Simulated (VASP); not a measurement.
# GaAs: zone-centre modes, functional by functional

How much do the zone-centre frequencies of GaAs depend on the functional? The starting structure is a measured crystal structure from the Crystallography Open Database.

Main program and level: VASP 6.6.1; Kohn-Sham DFT with plane waves and PAW; LDA, PBEsol, PBE, PBEsol + D3(BJ), r2SCAN, r2SCAN + rVV10 and HSE06.

## Step 1: Set-up

Symmetry: F-43m, No. 216, cubic system. The conventional cell has a = 5.654 Å, b = 5.654 Å, c = 5.654 Å, α = 90.00°, β = 90.00°, γ = 90.00°. Nearest to As lie 4 Ga at 2.45 Å. Ga has 4 As at 2.45 Å nearest. Farther neighbours are not listed.

Coordinates:

```cif
data_structure
_symmetry_space_group_name_H-M 'F-43m'
_symmetry_Int_Tables_number 216
_cell_length_a 5.6537
_cell_length_b 5.6537
_cell_length_c 5.6537
_cell_angle_alpha 90.000
_cell_angle_beta 90.000
_cell_angle_gamma 90.000
_cell_volume 180.72
loop_
_atom_site_label
_atom_site_type_symbol
_atom_site_symmetry_multiplicity
_atom_site_Wyckoff_symbol
_atom_site_fract_x
_atom_site_fract_y
_atom_site_fract_z
_atom_site_occupancy
As1 As 4 c 0.25000 0.25000 0.25000 1
Ga1 Ga 4 a 0.00000 0.00000 0.00000 1
```

## Step 2: Modes with LDA

LDA, the lowest rung, knows the local density alone. The cell comes from a relaxation at this level, not shown (44.13 Å³).

Input file INCAR:

```
SYSTEM = GaAs
PREC = Accurate
ENCUT = 450
EDIFF = 1E-08
NELM = 100
ISMEAR = 0
SIGMA = 0.03
LREAL = .FALSE.
ALGO = Normal
GGA = CA
NBANDS = 15
LORBIT = 11
LWAVE = .FALSE.
LCHARG = .FALSE.
KPAR = 4
IBRION = 8
LEPSILON = .TRUE.
ISIF = 2
```

Input file POSCAR:

```
GaAs
1.0
    0.0000000000      2.8047129465      2.8047129465
    2.8047129465      0.0000000000      2.8047129465
    2.8047129465      2.8047129465      0.0000000000
As Ga
1 1
Direct
    0.7500000000      0.7500000000      0.7500000000
    0.0000000000      0.0000000000      0.0000000000
```

Input file KPOINTS:

```
Automatic mesh
0
Gamma
10 10 10
0 0 0
```

The projector-augmented-wave data sets are As and Ga_d (LDA family, release 64).

Run with:

```sh
mpirun -np 4 vasp_std
```

The log of the run:

```text
[banner, memory and clock lines left out]
running    4 mpi-ranks, on    1 nodes
 distrk:  each k-point on    1 cores,    4 groups
 distr:  one band on    1 cores,    1 groups

 POSCAR found type information on POSCAR AsGa
 POSCAR found :  2 types and       2 ions
 LDA part: xc-table for (Slater(with rela. corr.)+CA(PZ))
 , standard interpolation
 POSCAR, INCAR and KPOINTS ok, starting setup
 FFT: planning ... GRIDC
 FFT: planning ... GRID_SOFT
 FFT: planning ... GRID
 WAVECAR not read
 entering main loop
       N       E                     dE             d eps       ncg     rms          rms(c)
DAV:   1     0.774864416343E+02    0.77486E+02   -0.85241E+03  1448   0.153E+03
DAV:   2    -0.386163867693E+01   -0.81348E+02   -0.77604E+02  1606   0.296E+02
DAV:   3    -0.978396475182E+01   -0.59223E+01   -0.58996E+01  1697   0.664E+01
DAV:   4    -0.987318747057E+01   -0.89223E-01   -0.89208E-01  1698   0.908E+00
DAV:   5    -0.987459774998E+01   -0.14103E-02   -0.14103E-02  1774   0.103E+00    0.306E+00
DAV:   6    -0.968637004512E+01    0.18823E+00   -0.22982E-01  2192   0.881E+00    0.180E+00
DAV:   7    -0.964396481331E+01    0.42405E-01   -0.66868E-02  1984   0.201E+00    0.525E-01
DAV:   8    -0.964077501914E+01    0.31898E-02   -0.90683E-03  1788   0.110E+00    0.108E-01
DAV:   9    -0.964074585584E+01    0.29163E-04   -0.71235E-04  1719   0.338E-01    0.423E-02
DAV:  10    -0.964075076155E+01   -0.49057E-05   -0.40507E-05  2234   0.683E-02    0.222E-02
DAV:  11    -0.964075556842E+01   -0.48069E-05   -0.65105E-06  1564   0.397E-02    0.240E-03
DAV:  12    -0.964075546006E+01    0.10836E-06   -0.46248E-07  2103   0.961E-03    0.191E-03
DAV:  13    -0.964075546118E+01   -0.11223E-08   -0.66626E-08  1725   0.206E-03
   1 F= -.96407555E+01 E0= -.96407555E+01  d E =-.347540E-11
 Linear response reoptimize wavefunctions to high precision
DAV:   1    -0.964075546129E+01   -0.11005E-09   -0.12277E-09  1445   0.294E-04
DAV:   2    -0.964075546133E+01   -0.37289E-10   -0.99981E-11  1020   0.102E-04
 Linear response G [H, r] |phi>, progress :
  Direction:   1
       N       E                     dE             d eps       ncg     rms
RMM:   1    -0.425436006683E+02   -0.42544E+02    0.22831E+02  1652   0.230E+02
RMM:   2    -0.544450124320E+02   -0.11901E+02   -0.41696E+01  2885   0.348E+01
RMM:   3    -0.546774803268E+02   -0.23247E+00   -0.20552E+00  2773   0.817E+00
RMM:   4    -0.547324579996E+02   -0.54978E-01   -0.24565E-01  3023   0.252E+00
RMM:   5    -0.547290313665E+02    0.34266E-02   -0.32683E-02  3003   0.613E-01
RMM:   6    -0.547278269436E+02    0.12044E-02   -0.60845E-03  3114   0.194E-01
RMM:   7    -0.547273463253E+02    0.48062E-03   -0.13657E-04  3113   0.642E-02
RMM:   8    -0.547273706026E+02   -0.24277E-04   -0.22167E-04  3162   0.254E-02
RMM:   9    -0.547273470261E+02    0.23576E-04    0.35488E-05  3088   0.117E-02
RMM:  10    -0.547273367650E+02    0.10261E-04    0.14256E-04  3004   0.644E-03
RMM:  11    -0.547273470669E+02   -0.10302E-04    0.40102E-05  2643   0.428E-03
RMM:  12    -0.547273534879E+02   -0.64210E-05   -0.23791E-05  2260   0.341E-03
RMM:  13    -0.547273522929E+02    0.11950E-05   -0.11862E-05  1866   0.303E-03
RMM:  14    -0.547273541827E+02   -0.18897E-05   -0.30675E-05  1717   0.289E-03
RMM:  15    -0.547273532296E+02    0.95309E-06   -0.21191E-05  1608   0.278E-03
RMM:  16    -0.547273547825E+02   -0.15529E-05   -0.36620E-05  1575   0.274E-03
RMM:  17    -0.547273539156E+02    0.86689E-06   -0.28344E-05  1555   0.268E-03
 Linear response G [H, r] |phi>, progress :
  Direction:   2
       N       E                     dE             d eps       ncg     rms
RMM:   1    -0.416811127785E+02   -0.41681E+02    0.20108E+02  1672   0.230E+02
RMM:   2    -0.562170980383E+02   -0.14536E+02   -0.35905E+01  2871   0.340E+01
RMM:   3    -0.570452276613E+02   -0.82813E+00   -0.20576E+00  2799   0.806E+00
RMM:   4    -0.571119355623E+02   -0.66708E-01   -0.22712E-01  2995   0.243E+00
RMM:   5    -0.571097741169E+02    0.21614E-02   -0.32952E-02  2985   0.597E-01
RMM:   6    -0.571085999411E+02    0.11742E-02   -0.59779E-03  3078   0.180E-01
RMM:   7    -0.571081244289E+02    0.47551E-03   -0.16594E-04  3066   0.587E-02
RMM:   8    -0.571081508105E+02   -0.26382E-04   -0.27674E-04  3133   0.223E-02
RMM:   9    -0.571081234047E+02    0.27406E-04    0.14945E-05  3075   0.981E-03
RMM:  10    -0.571081290656E+02   -0.56609E-05   -0.37929E-05  2967   0.509E-03
RMM:  11    -0.571081227238E+02    0.63418E-05    0.26046E-05  2657   0.323E-03
RMM:  12    -0.571081268801E+02   -0.41563E-05   -0.15341E-05  2283   0.244E-03
RMM:  13    -0.571081266155E+02    0.26455E-06   -0.12709E-05  1891   0.211E-03
RMM:  14    -0.571081268554E+02   -0.23991E-06   -0.15094E-05  1721   0.194E-03
RMM:  15    -0.571081261935E+02    0.66192E-06   -0.84817E-06  1580   0.193E-03
RMM:  16    -0.571081268097E+02   -0.61620E-06   -0.14470E-05  1570   0.185E-03
RMM:  17    -0.571081269129E+02   -0.10318E-06   -0.16377E-05  1519   0.186E-03
 Linear response G [H, r] |phi>, progress :
  Direction:   3
       N       E                     dE             d eps       ncg     rms
RMM:   1    -0.364314018428E+02   -0.36431E+02    0.26747E+02  1633   0.221E+02
RMM:   2    -0.380532169147E+02   -0.16218E+01   -0.34812E+01  2778   0.325E+01
RMM:   3    -0.380990049972E+02   -0.45788E-01   -0.18074E+00  2843   0.796E+00
[...]
dielectric tensor                  component  1 :    22.089     4.762     2.042
 Linear response to external field, progress :
  Direction:   2
       N       E                     dE             d eps       ncg     rms          rms(c)
RMM:   1    -0.276457509617E+00   -0.27646E+00    0.57711E+00  5556   0.819E+00
RMM:   2    -0.264736737296E+01   -0.23709E+01   -0.17836E-02  9880   0.182E+00    0.176E+00
RMM:   3    -0.261477466452E+01    0.32593E-01   -0.33424E-02 10178   0.106E+00    0.105E+00
RMM:   4    -0.266610557859E+01   -0.51331E-01   -0.35682E-02 10154   0.121E+00    0.105E-01
RMM:   5    -0.266658033101E+01   -0.47475E-03   -0.25701E-03 10050   0.340E-01    0.356E-02
RMM:   6    -0.267165537843E+01   -0.50750E-02   -0.23761E-04 10569   0.104E-01    0.201E-02
RMM:   7    -0.267164453006E+01    0.10848E-04   -0.34984E-05 10136   0.360E-02    0.211E-03
RMM:   8    -0.267197798718E+01   -0.33346E-03   -0.42475E-06 10575   0.108E-02    0.827E-04
RMM:   9    -0.267193116806E+01    0.46819E-04    0.33621E-07 10880   0.374E-03    0.362E-04
RMM:  10    -0.267191464595E+01    0.16522E-04   -0.59247E-08 10848   0.119E-03    0.129E-04
RMM:  11    -0.267190641104E+01    0.82349E-05    0.56064E-07 10463   0.498E-04    0.149E-05
RMM:  12    -0.267190518176E+01    0.12293E-05   -0.20219E-07  8128   0.189E-04    0.766E-06
 change of polarisation eV/A/(eV/A) component  2 :     1.102     5.143     0.493
 dielectric tensor                  component  2 :     4.520    22.089     2.021
 Linear response to external field, progress :
  Direction:   3
       N       E                     dE             d eps       ncg     rms          rms(c)
RMM:   1    -0.277646473953E+00   -0.27765E+00    0.57592E+00  5556   0.819E+00
RMM:   2    -0.264794445399E+01   -0.23703E+01   -0.20147E-02  9882   0.182E+00    0.176E+00
RMM:   3    -0.261476482672E+01    0.33180E-01   -0.33156E-02 10176   0.106E+00    0.105E+00
RMM:   4    -0.266605119909E+01   -0.51286E-01   -0.35584E-02 10149   0.121E+00    0.105E-01
RMM:   5    -0.266662009730E+01   -0.56890E-03   -0.25957E-03 10045   0.340E-01    0.353E-02
RMM:   6    -0.267166052783E+01   -0.50404E-02   -0.24217E-04 10564   0.104E-01    0.201E-02
RMM:   7    -0.267164413290E+01    0.16395E-04   -0.37846E-05 10142   0.361E-02    0.213E-03
RMM:   8    -0.267197832670E+01   -0.33419E-03   -0.44983E-06 10578   0.109E-02    0.836E-04
RMM:   9    -0.267193109198E+01    0.47235E-04    0.12313E-07 10865   0.377E-03    0.362E-04
RMM:  10    -0.267191363428E+01    0.17458E-04   -0.28162E-07 10851   0.119E-03    0.130E-04
RMM:  11    -0.267190393445E+01    0.96998E-05    0.51550E-07 10479   0.499E-04    0.143E-05
RMM:  12    -0.267190599873E+01   -0.20643E-05   -0.26116E-07  8106   0.188E-04    0.791E-06
 change of polarisation eV/A/(eV/A) component  3 :     0.907     0.752     5.143
 dielectric tensor                  component  3 :     3.719     3.083    22.089
 Linear response DOF=           2
 Linear response progress:
  Degree of freedom:   1/  2
       N       E                     dE             d eps       ncg     rms          rms(c)
RMM:   1    -0.449816766268E-01   -0.44982E-01    0.62768E-02 11416   0.154E+00
RMM:   2    -0.444105152018E-01    0.57116E-03   -0.42965E-03  9157   0.403E-01    0.825E-02
RMM:   3    -0.443658635559E-01    0.44652E-04   -0.41324E-04 10247   0.128E-01    0.454E-02
RMM:   4    -0.445228686816E-01   -0.15701E-03   -0.10432E-04 10200   0.565E-02    0.408E-03
RMM:   5    -0.445216835146E-01    0.11852E-05   -0.11189E-05 10607   0.169E-02    0.232E-03
RMM:   6    -0.445092224927E-01    0.12461E-04   -0.37257E-07 10159   0.512E-03    0.665E-04
RMM:   7    -0.445090519584E-01    0.17053E-06    0.16587E-07 10485   0.183E-03    0.305E-04
RMM:   8    -0.445078356094E-01    0.12163E-05    0.10691E-07 10251   0.705E-04    0.397E-05
RMM:   9    -0.445077737116E-01    0.61898E-07    0.17640E-08 10779   0.246E-04    0.140E-05
RMM:  10    -0.445077122147E-01    0.61497E-07    0.19701E-08 10226   0.923E-05    0.422E-06
RMM:  11    -0.445076826864E-01    0.29528E-07    0.21693E-08 10368   0.414E-05    0.132E-06
RMM:  12    -0.445076627121E-01    0.19974E-07    0.20811E-08  9095   0.205E-05    0.585E-07
RMM:  13    -0.445077036530E-01   -0.40941E-07    0.26818E-08  5714   0.127E-05    0.474E-07
RMM:  14    -0.445076739645E-01    0.29689E-07    0.24681E-08  5322   0.100E-05    0.151E-07
RMM:  15    -0.445076546313E-01    0.19333E-07    0.24044E-08  4002   0.895E-06    0.260E-08
 first order change of Fermi-energy  -0.13504E+00
 force on displaced ion       1 direction 1 :  -9.638  -0.000  -0.000
 Born effective charge ion    1 direction 1 :  -2.197   0.000   0.000
 Linear response progress:
  Degree of freedom:   2/  2
       N       E                     dE             d eps       ncg     rms          rms(c)
RMM:   1    -0.167305455233E+00   -0.16731E+00    0.10488E-01  6489   0.850E+00
RMM:   2    -0.165550225550E+00    0.17552E-02   -0.25398E-02  9754   0.135E+00    0.442E-02
RMM:   3    -0.165793138125E+00   -0.24291E-03   -0.37698E-03 10182   0.403E-01    0.279E-02
[... 3 lines left out ...]
RMM:   7    -0.165618401460E+00    0.48374E-05   -0.58749E-06 10485   0.606E-03    0.284E-04
RMM:   8    -0.165619629944E+00   -0.12285E-05   -0.92092E-06 10658   0.259E-03    0.940E-05
RMM:   9    -0.165619942553E+00   -0.31261E-06   -0.50950E-06 10482   0.112E-03    0.273E-05
RMM:  10    -0.165619657058E+00    0.28549E-06   -0.12051E-06 10739   0.500E-04    0.174E-05
RMM:  11    -0.165619557503E+00    0.99556E-07   -0.45513E-07 10290   0.233E-04    0.723E-06
RMM:  12    -0.165619589517E+00   -0.32015E-07   -0.53528E-07 10540   0.121E-04    0.176E-06
RMM:  13    -0.165619554722E+00    0.34795E-07   -0.27914E-07 10696   0.680E-05    0.102E-06
RMM:  14    -0.165619547175E+00    0.75471E-08   -0.16994E-07 10621   0.425E-05    0.387E-07
RMM:  15    -0.165619521116E+00    0.26059E-07   -0.64976E-08  8542   0.303E-05    0.282E-07
RMM:  16    -0.165619537403E+00   -0.16287E-07   -0.15364E-08  7480   0.247E-05    0.446E-08
 first order change of Fermi-energy   0.13678E+00
 force on displaced ion       2 direction 1 :  -9.619  -0.000  -0.000
 Born effective charge ion    2 direction 1 :   2.049   0.000   0.000
 Born effective charges drift removed
 Linear response finished
```

The job ended after 3.5 min (4 MPI ranks of Intel Xeon Platinum 8259CL at 2.50GHz (Skylake/Cascade Lake), shared host; peak memory 1.4 GiB; 14 min of CPU time).

Lines that name or quote the potential files are left out of all logs, and their timing lines are given in words.

Parts of OUTCAR (step 2):

```text
ion  position               nearest neighbor table
   1  0.750  0.750  0.750-   2 2.43   2 2.43   2 2.43   2 2.43
   2  0.000  0.000  0.000-   1 2.43   1 2.43   1 2.43   1 2.43

  LATTYP: Found a face centered cubic cell.
 ALAT       =     5.6094258930

 Subroutine GETGRP returns: Found 24 space group operations
 (whereof 24 operations were pure point group operations)

The static configuration has the point symmetry T_d .

 Found     47 irreducible k-points:

   k-points           NKPTS =     47   k-points in BZ     NKDIM =     47   number of bands    NBANDS=     15

   dimension x,y,z NGX =    28 NGY =   28 NGZ =   28
   dimension x,y,z NGXF=    56 NGYF=   56 NGZF=   56

   ENCUT  =  450.0 eV  33.07 Ry    5.75 a.u.   6.86  6.86  6.86*2*pi/ulx,y,z

   NELECT =      18.0000    total number of electrons

 k-points in reciprocal lattice and weights: Automatic mesh
   0.00000000  0.00000000  0.00000000       0.001
   0.10000000  0.00000000  0.00000000       0.008
   0.20000000  0.00000000  0.00000000       0.008
   0.30000000  0.00000000  0.00000000       0.008
   0.40000000  0.00000000  0.00000000       0.008
   0.50000000  0.00000000  0.00000000       0.004
   0.10000000  0.10000000  0.00000000       0.006
   0.20000000  0.10000000  0.00000000       0.024
   0.30000000  0.10000000  0.00000000       0.024
[...]
-0.30000000  0.40000000  0.20000000       0.024
  -0.30000000  0.50000000  0.20000000       0.012

 average (electrostatic) potential at core
       1 -53.5811       2 -67.3259

  Total       -0.0048565     -0.0048565     -0.0048565      0.0000000      0.0000000      0.0000000
  in kB       -0.1763342     -0.1763342     -0.1763342      0.0000000      0.0000000      0.0000000
  external PRESSURE =      -0.1763342 kB  Pullay stress =       0.0000000 kB

  energy-cutoff  :      450.00
  volume of cell :       44.13
      direct lattice vectors                 reciprocal lattice vectors
     0.000000000  2.804712947  2.804712947    -0.178271363  0.178271363  0.178271363
     2.804712947  0.000000000  2.804712947     0.178271363 -0.178271363  0.178271363
     2.804712947  2.804712947  0.000000000     0.178271363  0.178271363 -0.178271363

 POSITION                                       TOTAL-FORCE (eV/Angst)
 -----------------------------------------------------------------------------------
      4.20707      4.20707      4.20707        -0.000000     -0.000000     -0.000000
      0.00000      0.00000      0.00000         0.000000      0.000000      0.000000
 -----------------------------------------------------------------------------------
    total drift:                               -0.000001     -0.000001     -0.000001

 MACROSCOPIC STATIC DIELECTRIC TENSOR (including local field effects in DFT)
 ------------------------------------------------------
          22.089034    -0.000000     0.000000
           0.000000    22.089034     0.000000
          -0.000000    -0.000000    22.089034
 ------------------------------------------------------

 PIEZOELECTRIC TENSOR (including local field effects)  for field in x, y, z        (C/m^2)
          XX          YY          ZZ          XY          YZ          ZX
  --------------------------------------------------------------------------------
  x    -0.00000     0.00000    -0.00000     0.00000     0.88252     0.00000
  y     0.00000    -0.00000     0.00000     0.00000     0.00000     0.88252
  z     0.00000    -0.00000    -0.00000     0.88252     0.00000     0.00000

 BORN EFFECTIVE CHARGES (including local field effects) (in |e|, cummulative output)
 ---------------------------------------------------------------------------------
 ion    1
    1    -2.12801     0.00000    -0.00000
    2    -0.00000    -2.12801     0.00000
    3     0.00000     0.00000    -2.12801
 ion    2
    1     2.12801    -0.00000     0.00000
    2     0.00000     2.12801    -0.00000
    3     0.00000     0.00000     2.12801

 Eigenvectors and eigenvalues of the dynamical matrix
 ----------------------------------------------------

   1 f  =    8.072117 THz    50.718608 2PiTHz  269.256846 cm-1    33.383579 meV
             X         Y         Z           dx          dy          dz
      4.207069  4.207069  4.207069     0.542738    0.106120    0.420361
      0.000000  0.000000  0.000000    -0.562045   -0.109895   -0.435315

   2 f  =    8.072117 THz    50.718608 2PiTHz  269.256846 cm-1    33.383579 meV
             X         Y         Z           dx          dy          dz
      4.207069  4.207069  4.207069     0.433539   -0.137413   -0.525062
      0.000000  0.000000  0.000000    -0.448962    0.142302    0.543741

   3 f  =    8.072117 THz    50.718608 2PiTHz  269.256846 cm-1    33.383579 meV
             X         Y         Z           dx          dy          dz
      4.207069  4.207069  4.207069    -0.002942   -0.672596    0.173595
      0.000000  0.000000  0.000000     0.003047    0.696523   -0.179771

   4 f/i=    0.004042 THz     0.025400 2PiTHz    0.134842 cm-1     0.016718 meV
             X         Y         Z           dx          dy          dz
      4.207069  4.207069  4.207069    -0.162855   -0.683847   -0.152654
      0.000000  0.000000  0.000000    -0.157260   -0.660355   -0.147410

   5 f/i=    0.004042 THz     0.025400 2PiTHz    0.134842 cm-1     0.016718 meV
             X         Y         Z           dx          dy          dz
      4.207069  4.207069  4.207069     0.491958   -0.000000   -0.524832
      0.000000  0.000000  0.000000     0.475058   -0.000000   -0.506802

   6 f/i=    0.004042 THz     0.025400 2PiTHz    0.134842 cm-1     0.016718 meV
             X         Y         Z           dx          dy          dz
      4.207069  4.207069  4.207069    -0.498925    0.223215   -0.467675
      0.000000  0.000000  0.000000    -0.481786    0.215547   -0.451609

 MACROSCOPIC STATIC DIELECTRIC TENSOR IONIC CONTRIBUTION
 ------------------------------------------------------
           1.928628    -0.000000     0.000000
          -0.000000     1.928628    -0.000000
           0.000000    -0.000000     1.928628
 ------------------------------------------------------

 ELASTIC MODULI CONTR FROM IONIC RELAXATION (kBar)
 Direction    XX          YY          ZZ          XY          YZ          ZX
 --------------------------------------------------------------------------------
 XX          -0.0000     -0.0000     -0.0000      0.0000      0.0000      0.0000
 YY          -0.0000     -0.0000     -0.0000      0.0000     -0.0000      0.0000
 ZZ          -0.0000     -0.0000     -0.0000      0.0000     -0.0000      0.0000
 XY           0.0000      0.0000      0.0000   -199.8296      0.0000      0.0000
 YZ           0.0000     -0.0000     -0.0000      0.0000   -199.8296      0.0000
 ZX           0.0000      0.0000      0.0000      0.0000      0.0000   -199.8296
 --------------------------------------------------------------------------------

 PIEZOELECTRIC TENSOR IONIC CONTR  for field in x, y, z        (C/m^2)
          XX          YY          ZZ          XY          YZ          ZX
  --------------------------------------------------------------------------------
  x     0.00000    -0.00000    -0.00000    -0.00000    -0.58415     0.00000
  y     0.00000     0.00000     0.00000     0.00000    -0.00000    -0.58415
  z     0.00000     0.00000     0.00000    -0.58415     0.00000     0.00000
```

Energies printed during the response cycles are not total energies of the cell.

LDA: the zone-centre mode is T2 269.3 cm⁻¹.

## Going back: too coarse a k mesh for the dielectric tensor

The dielectric tensor of the phonon run in step 2 comes from a 10×10×10 mesh. It converges far more slowly with the k mesh than the energy does, because the transitions with the least energy weigh most and often lie in a small part of the zone. VASP doesn't warn of that, so only denser meshes can show it.

The rerun has a denser mesh (without the modes, to save time). Changes to INCAR:

```diff
-KPAR = 4
-IBRION = 8
```

KPOINTS:

```
Automatic mesh
0
Gamma
40 40 40
0 0 0
```

VASP rounds the bands to 16 for these ranks. The runs side by side:

| run | k mesh | ε∞ xx | Born charge xx of the first As (e) | Born charge xx of the first Ga (e) | wall time |
| --- | --- | --- | --- | --- | --- |
| first run | 10×10×10 | 22.089 | -2.128 | 2.128 | 3.5 min |
| the same again | 10×10×10 | 22.089 | -2.128 | 2.128 | 48 s (on 32 ranks) |
| test | 15×15×15 | 15.901 | -2.065 | 2.065 | 64 s (on 32 ranks) |
| test | 20×20×20 | 14.552 | -2.055 | 2.055 | 2.4 min (on 32 ranks) |
| test | 30×30×30 | 13.974 | -2.051 | 2.051 | 8.5 min (on 32 ranks) |
| rerun | 40×40×40 | 13.874 | -2.051 | 2.051 | 38 min |

The last two rows agree within 0.101 in ε∞ and 0.001 e, so these results are converged in this setting to about that. The first run was on 4 MPI ranks of Intel Xeon Platinum 8259CL at 2.50GHz (Skylake/Cascade Lake), shared host. The new runs used another build of VASP 6.6.1, and the rerun was on 8 MPI ranks of AMD EPYC (Zen 3) in a virtual machine, shared host.

ε∞ xx goes from 22.089 to 13.874 (-37.2 %), the Born charge xx of the first As goes from -2.128 to -2.051 e (-3.6 %) and the Born charge xx of the first Ga goes from 2.128 to 2.051 e (-3.6 %). The new values replace the first ones. Whatever else rests on the first run is still printed as it gave it, and may be off too.

(Continued in part 2 of 3.)

[Lines on the potential files, build, host, timing and source positions are cut from VASP's logs without a mark.]

[Logs are printed without paths, hosts, clocks, repeated set-up lines and the standing remarks that a program may print on its own settings, such as how far it seeks lower states.]

[Hosts, paths, dates, database ids (printed as entryN), source tags and the programs' standing remarks are cut or masked in the printed files.]
